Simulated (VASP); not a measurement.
# MgO (P-6m2) in VASP: a series of runs

The runs below take MgO through single point, with LDA.

All numbers are computed with VASP 6.6.1; they aren't measurements. Logs are shortened: lines on timing, memory, paths and dates and some standing lists are left out, and cuts for length are marked.

### Step 1. The cell of the first run

It takes space group P-6m2 (No. 187, hexagonal). Conventional cell: a = 2.938 Å, b = 2.938 Å, c = 2.680 Å, α = 90.00°, β = 90.00°, γ = 120.00°. Mg (site symmetry -6m2) has 6 O at 2.16 Å and 2 Mg at 2.68 Å within 2.9 Å. O (site symmetry -6m2) has 6 Mg at 2.16 Å and 2 O at 2.68 Å within 2.9 Å.

### Step 2. Single point, LDA

Input file INCAR:

```
SYSTEM = MgO
  PREC = Accurate
  ENCUT = 520
  EDIFF = 1E-6
  ISMEAR = 0
  SIGMA = 0.1
  LREAL = .FALSE.
  LASPH = .TRUE.
  NELM = 80
  ALGO = Normal
  ISIF = 2
  LWAVE = .FALSE.
  LCHARG = .FALSE.
  GGA = CA
  NBANDS = 11
```

Input file KPOINTS:

```
Automatic mesh
0
G
  9 9 6
  0 0 0
```

Input file POSCAR:

```
MgO
1.0
    2.9380209034      0.0000000000      0.0000000000
   -1.4690104517      2.5444007392      0.0000000000
    0.0000000000      0.0000000000      2.6796800000
Mg O
1 1
Direct
    0.0000000000      0.0000000000      0.0000000000
    0.3333333300      0.6666666700      0.5000000000
```

Potentials or basis: VASP PAW LDA potentials, release 64 (Mg, O).

Run with:

```console
cat potpaw_LDA.64/Mg/POTCAR potpaw_LDA.64/O/POTCAR > POTCAR
mpirun -np 1 vasp_std > vasp.out
```

OUTCAR:

```text
SYSTEM = MgO
   PREC = Accurate
   ENCUT = 520
   EDIFF = 1E-6
   ISMEAR = 0
   LREAL = .FALSE.
   LASPH = .TRUE.
   NELM = 80
   ISIF = 2
   GGA = CA

 ion  position               nearest neighbor table
   1  0.000  0.000  0.000-   2 2.16   2 2.16   2 2.16   2 2.16   2 2.16   2 2.16
   2  0.333  0.667  0.500-   1 2.16   1 2.16   1 2.16   1 2.16   1 2.16   1 2.16

  LATTYP: Found a hexagonal cell.
 ALAT       =     2.9380209034
 C/A-ratio  =     0.9120697531

  Lattice vectors:

 A1 = (   2.9380209034,   0.0000000000,   0.0000000000)
 A2 = (  -1.4690104517,   2.5444007392,   0.0000000000)
 A3 = (   0.0000000000,   0.0000000000,   2.6796800000)

Analysis of symmetry for initial positions (statically):
=====================================================================
 Subroutine PRICEL returns:
 Original cell was already a primitive cell.

 Routine SETGRP: Setting up the symmetry group for a
 hexagonal supercell.

 Subroutine GETGRP returns: Found 12 space group operations
 (whereof 12 operations were pure point group operations)
 out of a pool of 24 trial point group operations.

The static configuration has the point symmetry D_3h.

Analysis of symmetry for dynamics (positions and initial velocities):
=====================================================================
 Subroutine PRICEL returns:
 Original cell was already a primitive cell.

 Routine SETGRP: Setting up the symmetry group for a
 hexagonal supercell.

 Subroutine GETGRP returns: Found 12 space group operations
 (whereof 12 operations were pure point group operations)
 out of a pool of 24 trial point group operations.

The dynamic configuration has the point symmetry D_3h.

 Subroutine INISYM returns: Found 12 space group operations
 (whereof 12 operations are pure point group operations),
 and found     1 'primitive' translations

----------------------------------------------------------------------------------------

                                     Primitive cell

  volume of cell :      20.0320

  direct lattice vectors                    reciprocal lattice vectors
     2.938020903  0.000000000  0.000000000     0.340365175  0.196509926  0.000000000
    -1.469010452  2.544400739  0.000000000     0.000000000  0.393019851  0.000000000
     0.000000000  0.000000000  2.679680000     0.000000000  0.000000000  0.373178887

  length of vectors
     2.938020903  2.938020903  2.679680000     0.393019851  0.393019851  0.373178887

  position of ions in fractional coordinates (direct lattice)
[... 82 lines left out ...]
   NSW    =      0    number of steps for IOM
   IBRION =     -1    ionic relax: 0-MD 1-quasi-New 2-CG
   NFREE  =      0    steps in history (QN), initial steepest desc. (CG)
   ISIF   =      2    stress and relaxation
   ISYM   =      2    0-nonsym 1-usesym 2-fastsym
   POTIM  = 0.5000    time-step for ionic-motion
   TEBEG  =    0.0;   TEEND  =   0.0 temperature during run
   PSTRESS=    0.0 pullay stress
   NELECT =       8.0000    total number of electrons
   NUPDOWN=      -1.0000    fix difference up-down
   EMIN   =  10.00;   EMAX   =-10.00  energy-range for DOS
   EFERMI =   0.00;   METHOD = LEGACY
   ISMEAR =     0;   SIGMA  =   0.10  broadening in eV -4-tet -1-fermi 0-gaus
   EFERMI_NEDOS =   21; number of points for ismear=-14 and -15
   IALGO  =     38    algorithm
   IMIX   =      4    mixing-type and parameters
     AMIX     =   0.40;   BMIX     =  1.00
     AMIX_MAG =   1.60;   BMIX_MAG =  1.00
  volume/ion in A,a.u.               =      10.02        67.59
  Fermi-wavevector in a.u.,A,eV,Ry     =   1.205583  2.278221 19.775115  1.453430
  Thomas-Fermi vector in A             =   2.341275
   LORBIT       =      0    0 simple, 1 ext, 2 COOP (PROOUT), +10 PAW based schemes
   GGA     = CA    functional components
   LHFCALC =     F    Hartree Fock is set to
   AEXX    =    0.0000 exact exchange contribution
   IVDW    =     0    specifies the selected vdW correction
   LEPSILON=     F    determine dielectric tensor
   LRPA    =     F    only Hartree local field effects (RPA)
 non-spin polarized calculation
 Gauss-broadening in eV      SIGMA  =   0.10
  energy-cutoff  :      520.00
  volume of cell :       20.03
 maximum number of plane-waves:       562
 NGX is ok and might be reduce to    24
   NGX = 11   NGY = 11   NGZ =  9

 number of electron       7.9999996 magnetization

 Free energy of the ion-electron system (eV)
  ---------------------------------------------------
  ext. energy  EPLUGINS =         0.00000000
  ---------------------------------------------------
  free energy    TOTEN  =       -12.67509850 eV

  energy without entropy =      -12.67509850  energy(sigma->0) =      -12.67509850

 E-fermi :   3.3965     XC(G=0): -11.2315

 val. band max:        2.9897871869   @ k =   0.3333   0.3333   0.0000
 cond. band min:       5.9334528298   @ k =   0.0000   0.0000   0.0000
 fundamental gap:      2.9436656429
 Fermi energy:         3.3964718938

 k-point     1 :       0.0000    0.0000    0.0000
  band No.  band energies     occupation
      1     -14.1736      2.00000
      2       2.3840      2.00000
      3       2.3840      2.00000
      4       2.5813      2.00000
      5       5.9335      0.00000
      6      14.6163      0.00000
      7      18.2820      0.00000
      8      18.2820      0.00000
      9      22.6217      0.00000
     10      23.5517      0.00000
     11      25.1490      0.00000
[... 309 lines left out ...]
 k-point    24 :       0.3333    0.3333    0.1667
  band No.  band energies     occupation
      1     -12.7728      2.00000
      2      -0.4875      2.00000
      3      -0.4758      2.00000
      4       1.9425      2.00000
      5      10.9148      0.00000
      6      14.0996      0.00000
      7      15.6511      0.00000
      8      18.9612      0.00000
      9      19.7184      0.00000
     10      24.2418      0.00000
     11      27.8553      0.00000

 [... further k-points ...]
[... 5 lines left out ...]
  --------------------------------------------------------------------------------------
  -------------------------------------------------------------------------------------
  Total       -1.3070752     -1.3070752     -1.5023067      0.0000000      0.0000000      0.0000000
  in kB     -104.5412868   -104.5412868   -120.1561058      0.0000000      0.0000000      0.0000000
  external PRESSURE =    -109.7462265 kB  Pullay stress =       0.0000000 kB

 VOLUME and BASIS-vectors are now :
 -----------------------------------------------------------------------------
  energy-cutoff  :      520.00
  volume of cell :       20.03
      direct lattice vectors                 reciprocal lattice vectors
     2.938020903  0.000000000  0.000000000     0.340365175  0.196509926  0.000000000
    -1.469010452  2.544400739  0.000000000     0.000000000  0.393019851  0.000000000
     0.000000000  0.000000000  2.679680000     0.000000000  0.000000000  0.373178887

 POSITION                                       TOTAL-FORCE (eV/Angst)
 -----------------------------------------------------------------------------------
      0.00000      0.00000      0.00000         0.000000      0.000000      0.000000
     -0.00000      1.69627      1.33984        -0.000000      0.000000      0.000000
 -----------------------------------------------------------------------------------
    total drift:                                0.000018     -0.000010     -0.000000

  FREE ENERGIE OF THE ION-ELECTRON SYSTEM (eV)
  ---------------------------------------------------
  free  energy   TOTEN  =       -12.6750984988 eV

  energy  without entropy=      -12.6750984987  energy(sigma->0) =      -12.67509850
```

stdout:

```text
POSCAR found type information on POSCAR MgO
 POSCAR found :  2 types and       2 ions
 scaLAPACK will be used
 LDA part: xc-table for (Slater(with rela. corr.)+CA(PZ))
 , standard interpolation
 POSCAR, INCAR and KPOINTS ok, starting setup
 FFT: planning ... GRIDC
 FFT: planning ... GRID_SOFT
 FFT: planning ... GRID
 WAVECAR not read
 entering main loop
```

Run time: 11 s. Hardware: 1 thread of AMD EPYC 7R43 (Zen 3), shared host; peak memory 0.1 GiB.

What came out:

```
Free energy            : -12.6751 eV
Pressure               : -11.0 GPa
Band gap on the k mesh : 2.94 eV, indirect (least direct gap 3.35 eV)
```

### Step 3. Single point, LDA

Input file INCAR:

```
SYSTEM = MgO
  PREC = Accurate
  ENCUT = 600
  EDIFF = 1E-6
  ISMEAR = 0
  SIGMA = 0.1
  LREAL = .FALSE.
  LASPH = .TRUE.
  NELM = 120
  ALGO = Normal
  ISIF = 2
  LWAVE = .FALSE.
  LCHARG = .FALSE.
  GGA = CA
  NBANDS = 15
  GGA_COMPAT = .FALSE.
```

KPOINTS is that of step 2.

POSCAR is that of step 2.

Potentials or basis: VASP PAW LDA potentials, release 64 (Mg_sv, O).

Run with:

```console
cat potpaw_LDA.64/Mg_sv/POTCAR potpaw_LDA.64/O/POTCAR > POTCAR
mpirun -np 1 vasp_std > vasp.out
```

Wall time 5.3 s (1 thread of Intel Xeon 6975P-C (Granite Rapids), shared host); peak memory 0.12 GiB.

It converged, with:

```yaml
Free_energy: -12.5118 eV
Pressure: -9.3 GPa
Band_gap_on_the_k_mesh: 2.97 eV, indirect (least direct gap 3.37 eV)
```

Stress tensor (GPa, compression positive):
```
 -8.92   0.00   0.00
  0.00  -8.92   0.00
  0.00   0.00 -10.01
```

Levels at points of the mesh, in eV from the valence-band top:
| k point | band 5 | band 6 | band 7 | band 8 | band 9 | band 10 | band 11 | band 12 |
| --- | --- | --- | --- | --- | --- | --- | --- | --- |
| (0.00, 0.00, 0.00) | -17.15 | -0.60 | -0.60 | -0.40 | 2.97 | 11.63 | 15.30 | 15.30 |
| (0.00, 0.00, 0.50) | -16.00 | -5.41 | -0.09 | -0.09 | 8.15 | 8.89 | 17.30 | 17.30 |

Caveat: the cutoff is under 1.25 times the usual one of these potentials, so pressure, stress and relaxed cells hold a basis-set (Pulay) error. Expect the measured gap to be larger: semilocal functionals such as LDA lack the derivative discontinuity.

Checking the settings:

A setting needs another look in one of the VASP runs behind these results (MgO, LDA, 9×9×6 mesh, Mg_sv). ENCUT = 600 eV leaves little margin over the default cutoff (ENMAX) of the Mg_sv potential. An incomplete basis shows most in the stress, where it acts as a false pressure (Pulay stress), and so also in a relaxed cell. The usual choice for stresses is about 1.3 times the largest ENMAX.

The run was repeated with this line in the INCAR, all else as before:

```
ENCUT = 650
```

|  | first run | second run |
| --- | --- | --- |
| pressure (GPa) | -9.28 | -9.61 |
| gap on the k mesh (eV) | 2.97 | 2.97 |

With the change the pressure falls by 0.33 GPa. As far as this setting goes, the second run's values are the better ones. The other settings and the input cell are as before, and weren't tested.

Both runs used VASP 6.6.1, the later one in a build with local bug fixes that don't change this comparison. The second took 7.7 s on one core of an Intel Xeon Platinum 8259CL, on a shared host.
